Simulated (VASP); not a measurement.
# ZrSe2 (P-3m1) in VASP: G0W0 quasiparticle levels with PBE

Aim: the G0W0 quasiparticle levels of ZrSe2 with PBE.

Everything below comes from runs of VASP 6.6.1. Logs are shortened: lines on timing, memory, paths and dates and some standing lists are left out, and cuts for length are marked.

### Step 1. Starting point

The structure is trigonal, space group P-3m1 (No. 164). Conventional cell: a = 3.798 Å, b = 3.798 Å, c = 6.192 Å, α = 90.00°, β = 90.00°, γ = 120.00°. Around Zr (site symmetry -3m) lie 6 Se at 2.68 Å. Around Se (site symmetry 3m) lie 3 Zr at 2.68 Å.

### Step 2. G0W0 quasiparticle levels, PBE

The input, POSCAR:

```
ZrSe2
1.0
    3.7980000000      0.0000000000      0.0000000000
   -1.8990000000      3.2891644836      0.0000000000
    0.0000000000      0.0000000000      6.1920000000
Zr Se
1 2
Direct
    0.0000000000      0.0000000000      0.0000000000
    0.6666666667      0.3333333333      0.7500000000
    0.3333333333      0.6666666667      0.2500000000
```

The input, INCAR.step1:

```
PREC = Accurate ; ENCUT = 450
EDIFF = 1E-8 ; ISMEAR = 0
SIGMA = 0.01 ; LREAL = F
LASPH = T ; NELM = 60
ALGO = Normal ; LWAVE = T
LCHARG = F ; GGA = PE
```

The input, INCAR.step2:

```
PREC = Accurate ; ENCUT = 450
EDIFF = 1E-8 ; ISMEAR = 0
SIGMA = 0.01 ; LREAL = F
LASPH = T ; NELM = 1
ALGO = Exact ; LWAVE = T
LCHARG = F ; GGA = PE
NBANDS = 214 ; LOPTICS = T
ISTART = 1
```

The input, INCAR.step3:

```
PREC = Accurate ; ENCUT = 450
EDIFF = 1E-8 ; ISMEAR = 0
SIGMA = 0.01 ; LREAL = F
LASPH = T ; ALGO = EVGW0
LWAVE = F ; LCHARG = F
GGA = PE ; NELMGW = 1
NBANDS = 214 ; ENCUTGW = 110
NOMEGA = 50 ; PRECFOCK = Fast
ISTART = 1 ; NBANDSGW = 20
```

The input, KPOINTS:

```
regular mesh
0
Gamma
  4 4 2
```

Potentials or basis: VASP PAW PBE potentials, release 64 (Zr_sv_GW, Se_GW).

Command:

```console
$ cat potpaw_PBE.64/Zr_sv_GW/POTCAR potpaw_PBE.64/Se_GW/POTCAR > POTCAR
$ cp INCAR.step1 INCAR
$ mpirun -np 1 vasp_std > vasp.out
$ cp INCAR.step2 INCAR
$ mpirun -np 1 vasp_std > vasp.out
$ cp INCAR.step3 INCAR
$ mpirun -np 1 vasp_std > vasp.out
```

OUTCAR:

```text
PREC = Accurate
   ENCUT = 450
   EDIFF = 1E-8
   ISMEAR = 0
   LREAL = F
   LASPH = T
   GGA = PE
   NELMGW = 1
   ENCUTGW = 110
   PRECFOCK = Fast
   ISTART = 1

 ion  position               nearest neighbor table
   1  0.000  0.000  0.000-   2 2.68   3 2.68   2 2.68   3 2.68   2 2.68   3 2.68
   2  0.667  0.333  0.750-   1 2.68   1 2.68   1 2.68
   3  0.333  0.667  0.250-   1 2.68   1 2.68   1 2.68

  LATTYP: Found a hexagonal cell.
 ALAT       =     3.7980000000
 C/A-ratio  =     1.6303317536

  Lattice vectors:

 A1 = (   3.7980000000,   0.0000000000,   0.0000000000)
 A2 = (  -1.8990000000,   3.2891644836,   0.0000000000)
 A3 = (   0.0000000000,   0.0000000000,   6.1920000000)

Analysis of symmetry for initial positions (statically):
=====================================================================
 Subroutine PRICEL returns:
 Original cell was already a primitive cell.

 Routine SETGRP: Setting up the symmetry group for a
 hexagonal supercell.

 Subroutine GETGRP returns: Found 12 space group operations
 (whereof 12 operations were pure point group operations)
 out of a pool of 24 trial point group operations.

The static configuration has the point symmetry D_3d.

Analysis of symmetry for dynamics (positions and initial velocities):
=====================================================================
 Subroutine PRICEL returns:
 Original cell was already a primitive cell.

 Routine SETGRP: Setting up the symmetry group for a
 hexagonal supercell.

 Subroutine GETGRP returns: Found 12 space group operations
 (whereof 12 operations were pure point group operations)
 out of a pool of 24 trial point group operations.

The dynamic configuration has the point symmetry D_3d.

 Subroutine INISYM returns: Found 12 space group operations
 (whereof 12 operations are pure point group operations),
 and found     1 'primitive' translations

----------------------------------------------------------------------------------------

                                     Primitive cell

  volume of cell :      77.3520

  direct lattice vectors                    reciprocal lattice vectors
     3.798000000  0.000000000  0.000000000     0.263296472  0.152014289  0.000000000
    -1.899000000  3.289164484  0.000000000     0.000000000  0.304028578  0.000000000
     0.000000000  0.000000000  6.192000000     0.000000000  0.000000000  0.161498708

  length of vectors
     3.798000000  3.798000000  6.192000000     0.304028578  0.304028578  0.161498708

  position of ions in fractional coordinates (direct lattice)
     0.000000000  0.000000000  0.000000000
     0.666666667  0.333333333  0.750000000
     0.333333333  0.666666667  0.250000000

  ion indices of the primitive-cell ions
   primitive index   ion index
                 1           1
                 2           2
                 3           3

----------------------------------------------------------------------------------------

 KPOINTS: regular mesh

Automatic generation of k-mesh.
 Grid dimensions read from file:
 generate k-points for:    4    4    2

 Generating k-lattice:

  Cartesian coordinates                     Fractional coordinates (reciprocal lattice)
     0.065824118  0.038003572  0.000000000     0.250000000 -0.000000000  0.000000000
     0.000000000  0.076007144  0.000000000     0.000000000  0.250000000  0.000000000
     0.000000000  0.000000000  0.080749354     0.000000000  0.000000000  0.500000000

  Length of vectors
     0.076007144  0.076007144  0.080749354

  Shift w.r.t. Gamma in fractional coordinates (k-lattice)
     0.000000000  0.000000000  0.000000000

 Subroutine IBZKPT returns following result:
 ===========================================

 Found      8 irreducible k-points:

 Following reciprocal coordinates:
            Coordinates               Weight
  0.000000  0.000000  0.000000      1.000000
  0.250000 -0.000000  0.000000      6.000000
  0.500000 -0.000000  0.000000      3.000000
  0.250000  0.250000  0.000000      6.000000
  0.000000  0.000000  0.500000      1.000000
  0.250000 -0.000000  0.500000      6.000000
  0.500000 -0.000000  0.500000      3.000000
  0.250000  0.250000  0.500000      6.000000
   k-points           NKPTS =      8   k-points in BZ     NKDIM =     32   number of bands    NBANDS=    214
   number of dos      NEDOS =    301   number of ions     NIONS =      3
   total plane-waves  NPLWV =  37632
   dimension x,y,z NGX =    28 NGY =   28 NGZ =   48
   dimension x,y,z NGXF=    56 NGYF=   56 NGZF=   96
   ions per type =               1   2
   NGX,Y,Z   is equivalent  to a cutoff of  12.26, 12.26, 12.89 a.u.
   NGXF,Y,Z  is equivalent  to a cutoff of  24.51, 24.51, 25.77 a.u.
 SYSTEM =  unknown system
   PREC   = accura    normal or accurate (medium, high low for compatibility)
   ISTART =      1    job   : 0-new  1-cont  2-samecut
   ICHARG =      0    charge: 1-file 2-atom 10-const
   ISPIN  =      1    spin polarized calculation?
   LNONCOLLINEAR =      F non collinear calculations
   LSORBIT =      F    spin-orbit coupling
   LASPH  =      T    aspherical Exc in radial PAW
   ENCUT  =  450.0 eV  33.07 Ry    5.75 a.u.   6.57  6.57 10.71*2*pi/ulx,y,z
   NELM   =     60;   NELMIN=  2; NELMDL=  0     # of ELM steps
   EDIFF  = 0.1E-07   stopping-criterion for ELM
   LREAL  =      F    real-space projection
   EDIFFG = 0.1E-06   stopping-criterion for IOM
   NSW    =      0    number of steps for IOM
   IBRION =     -1    ionic relax: 0-MD 1-quasi-New 2-CG
   NFREE  =      0    steps in history (QN), initial steepest desc. (CG)
   ISIF   =      0    stress and relaxation
   ISYM   =      3    0-nonsym 1-usesym 2-fastsym
   POTIM  = 0.5000    time-step for ionic-motion
   TEBEG  =    0.0;   TEEND  =   0.0 temperature during run
   PSTRESS=    0.0 pullay stress
   NELECT =      24.0000    total number of electrons
   NUPDOWN=      -1.0000    fix difference up-down
   EMIN   =  10.00;   EMAX   =-10.00  energy-range for DOS
   EFERMI =   0.00;   METHOD = LEGACY
   ISMEAR =     0;   SIGMA  =   0.01  broadening in eV -4-tet -1-fermi 0-gaus
   EFERMI_NEDOS =   21; number of points for ismear=-14 and -15
   IALGO  =     38    algorithm
   IMIX   =      4    mixing-type and parameters
     AMIX     =   0.40;   BMIX     =  1.00
     AMIX_MAG =   1.60;   BMIX_MAG =  1.00
  volume/ion in A,a.u.               =      25.78       174.00
  Fermi-wavevector in a.u.,A,eV,Ry     =   1.108293  2.094371 16.712230  1.228314
  Thomas-Fermi vector in A             =   2.244819
   LORBIT       =      0    0 simple, 1 ext, 2 COOP (PROOUT), +10 PAW based schemes
   GGA     = PE    functional components
   LHFCALC =     T    Hartree Fock is set to
   PRECFOCK=fast      Normal, Fast or Accurate (Low or Medium for compatibility)
   ENCUT4O =  -1.0   cutoff for four orbital integrals eV
   NKREDX  =     1    reduce k-point grid by
   NKREDY  =     1    reduce k-point grid by
   NKREDZ  =     1    reduce k-point grid by
   AEXX    =    1.0000 exact exchange contribution
   HFSCREEN=    0.0000 screening length (either q_TF or 0.3 A-1)
   HFSCREENC=   0.0000 screening length for correlation (either q_TF or 0.3 A-1)
   ENCUTFOCK=  -1.0 apply spherical cutoff to Coloumb kernel
   IVDW    =     0    specifies the selected vdW correction
   LEPSILON=     F    determine dielectric tensor
   LRPA    =     F    only Hartree local field effects (RPA)
   LRPAFORCE           =     F    calculate RPA forces
   ENCUTGW             = 110.0    cutoff for response function in eV
   ENCUTGWSOFT         =  88.0    soft cutoff for Coulomb kernel in GW response function in eV
   ENCUTLF             =  -1.0    cutoff for local field effects
   NELMGW              =     1    number of iterations in solving QP/BSE equation
   NELMHF              =     1    number of iterations in the inner HF iteration
   NKREDLFX            =     1    NKREDLFY  =   1   NKREDLFZ  =   1
 non-spin polarized calculation
 Gauss-broadening in eV      SIGMA  =   0.01
  energy-cutoff  :      450.00
  volume of cell :       77.35
 maximum number of plane-waves:      1713
 NGX is ok and might be reduce to    28
  NGX = 16; NGY = 16; NGZ = 28
   NGX = 13   NGY = 13   NGZ = 21
 maximum number of plane-waves:       214
 NGX is ok and might be reduce to    14

 QP shifts <psi_nk| G(iteration)W_0 |psi_nk>: iteration 1
 for sc-GW calculations column KS-energies equals QP-energies in previous step
 and V_xc(KS)=  KS-energies - (<T + V_ion + V_H > + <T+V_H+V_ion>^1  + <V_x>^1)

 k-point   1 :       0.0000    0.0000    0.0000
  band No.  KS-energies  QP-energies   sigma(KS)   V_xc(KS)     V^pw_x(r,r')   Z            occupation Imag(sigma)

      1     -45.3228     -45.8347     -21.5561     -20.6849     -34.2577       0.5877       2.0000       1.6482
      2     -23.3878     -24.0698     -20.3732     -19.3310     -27.5298       0.6544       2.0000       0.9490
      3     -23.2574     -23.9435     -20.5153     -19.4779     -27.5752       0.6614       2.0000       0.8358
      4     -23.2574     -23.9435     -20.5153     -19.4779     -27.5752       0.6614       2.0000       0.8358
      5      -8.9790      -9.4568     -13.1957     -12.4904     -19.9567       0.6775       2.0000       1.6095
      6      -7.7183      -8.1694     -13.8707     -13.2031     -20.0310       0.6758       2.0000       1.2803
[... 12 lines left out ...]
     19       9.2626       9.4048      -8.8349      -9.0139      -4.5598       0.7939       0.0000      -0.3136
     20      13.1501      13.3825      -9.1915      -9.4871      -4.3325       0.7860       0.0000      -0.4316

 k-point   2 :       0.2500   -0.0000    0.0000
  band No.  KS-energies  QP-energies   sigma(KS)   V_xc(KS)     V^pw_x(r,r')   Z            occupation Imag(sigma)

      1     -45.3165     -45.8301     -21.5588     -20.6900     -34.2582       0.5912       2.0000       1.6497
      2     -23.3671     -24.0578     -20.4095     -19.3577     -27.5413       0.6567       2.0000       0.9156
      3     -23.3481     -24.0375     -20.4158     -19.3681     -27.5685       0.6580       2.0000       0.9161
      4     -23.2770     -23.9673     -20.5004     -19.4556     -27.5779       0.6607       2.0000       0.8474
      5      -8.4813      -8.9525     -13.4526     -12.7538     -19.9640       0.6744       2.0000       1.4687
      6      -7.7688      -8.2008     -13.8528     -13.2119     -20.0643       0.6740       2.0000       1.2984
[... 12 lines left out ...]
     19      11.6273      12.0002     -10.1452     -10.6230      -5.1496       0.7801       0.0000      -0.4978
     20      12.7952      12.8644      -8.6247      -8.7125      -3.8832       0.7873       0.0000      -0.4404
[... 102 lines left out ...]
      3     -23.3436     -24.0487     -20.4602     -19.3901     -27.5534       0.6589       2.0000       0.8686
      4     -23.2966     -23.9887     -20.4845     -19.4337     -27.5803       0.6587       2.0000       0.8589
      5      -8.0797      -8.4980     -13.6668     -13.0440     -20.0656       0.6718       2.0000       1.3899
      6      -7.6111      -8.0579     -13.9804     -13.3202     -20.0515       0.6768       2.0000       1.2419
[... 12 lines left out ...]
     19      10.5676      10.9718     -11.0441     -11.5644      -6.0552       0.7768       0.0000      -0.4742
     20      11.4737      11.5416      -8.6428      -8.7287      -4.0934       0.7893       0.0000      -0.3836

 k-point   8 :       0.2500    0.2500    0.5000
  band No.  KS-energies  QP-energies   sigma(KS)   V_xc(KS)     V^pw_x(r,r')   Z            occupation Imag(sigma)

      1     -45.3104     -45.8249     -21.5614     -20.6961     -34.2588       0.5945       2.0000       1.6512
      2     -23.4039     -24.0958     -20.3541     -19.3022     -27.5676       0.6577       2.0000       0.9706
      3     -23.3460     -24.0440     -20.4482     -19.3857     -27.5534       0.6569       2.0000       0.8799
      4     -23.3312     -24.0280     -20.4502     -19.3927     -27.5742       0.6589       2.0000       0.8881
      5      -7.9165      -8.3443     -13.7539     -13.1182     -20.0529       0.6730       2.0000       1.3483
      6      -7.7960      -8.2355     -13.8735     -13.2220     -20.0591       0.6746       2.0000       1.2863
[... 12 lines left out ...]
     19      11.7491      11.9821      -9.9535     -10.2538      -5.0018       0.7759       0.0000      -0.4969
     20      12.6621      12.7844      -8.8588      -9.0148      -4.0956       0.7846       0.0000      -0.4394
```

It took 5.9 min on 1 thread of Intel Xeon Platinum 8488C (Sapphire Rapids), shared host; peak memory 0.87 GiB.

Results:

```
Band gap on the k mesh, mean-field level : 0.33 eV, indirect (least direct gap 1.00 eV)
Quasiparticle gap                        : 1.18 eV
Least direct quasiparticle gap           : 2.01 eV
```

Mean-field levels at points of the mesh, in eV from the valence-band top:
| k point | band 10 | band 11 | band 12 | band 13 | band 14 | band 15 |
| --- | --- | --- | --- | --- | --- | --- |
| (0.00, 0.00, 0.00) | -0.05 | -0.05 | 0.00 | 1.00 | 1.00 | 1.53 |
| (0.50, 0.00, 0.00) | -2.53 | -2.14 | -1.37 | 0.53 | 2.46 | 2.79 |
| (0.00, 0.00, 0.50) | -2.06 | -0.22 | -0.22 | 0.97 | 0.97 | 1.92 |
| (0.50, 0.00, 0.50) | -2.54 | -1.06 | -0.98 | 0.33 | 2.45 | 2.78 |

Caveat: the k mesh is coarse (spacing up to 0.51 Å⁻¹), so the values aren't converged; screening cutoff and mesh are small and nothing is extrapolated, so the quasiparticle values aren't converged.

Follow-up:

The output of the VASP run above holds a warning:

```
Automatic setting of frequency mesh for GW failed. Frequency mesh
properly not suitable for determining QP energies. Consider
increasing number of kpoints.
```

The frequency grid, with NOMEGA = 50 and OMEGAMAX left to VASP, is too coarse for a Kohn–Sham gap of 0.33 eV. By default VASP stretches the grid to reach the deepest valence level, and Zr_sv_GW holds deep semicore states, so few points are left for the transitions near the gap. The warning speaks of k-points, but it appears when OMEGAMAX/NOMEGA is more than about half the Kohn–Sham gap, and a denser frequency grid ends it on the same k mesh.

The run was repeated with these lines in the INCAR, and nothing else changed:

```
NOMEGA = 208
OMEGAMAX = 30
```

The warning no longer appears. A third run, with NOMEGA = 320, tests whether that is enough.

|  | first run | second run | third run |
| --- | --- | --- | --- |
| quasiparticle gap (eV) | 1.18 | 0.99 | 0.99 |
| least direct quasiparticle gap (eV) | 2.01 | 1.79 | 1.78 |

The coarse grid made the gap 0.19 eV too wide. Refining further doesn't move it, so about 0.99 eV is the value to keep from these settings. The k mesh, the bands and the response cutoff are unchanged, so this says nothing about their convergence.

All runs used VASP 6.6.1, the later ones in a build with local bug fixes that don't change this comparison. The second took 5.8 min on one core of an Intel Xeon 6975P-C, on a shared host.
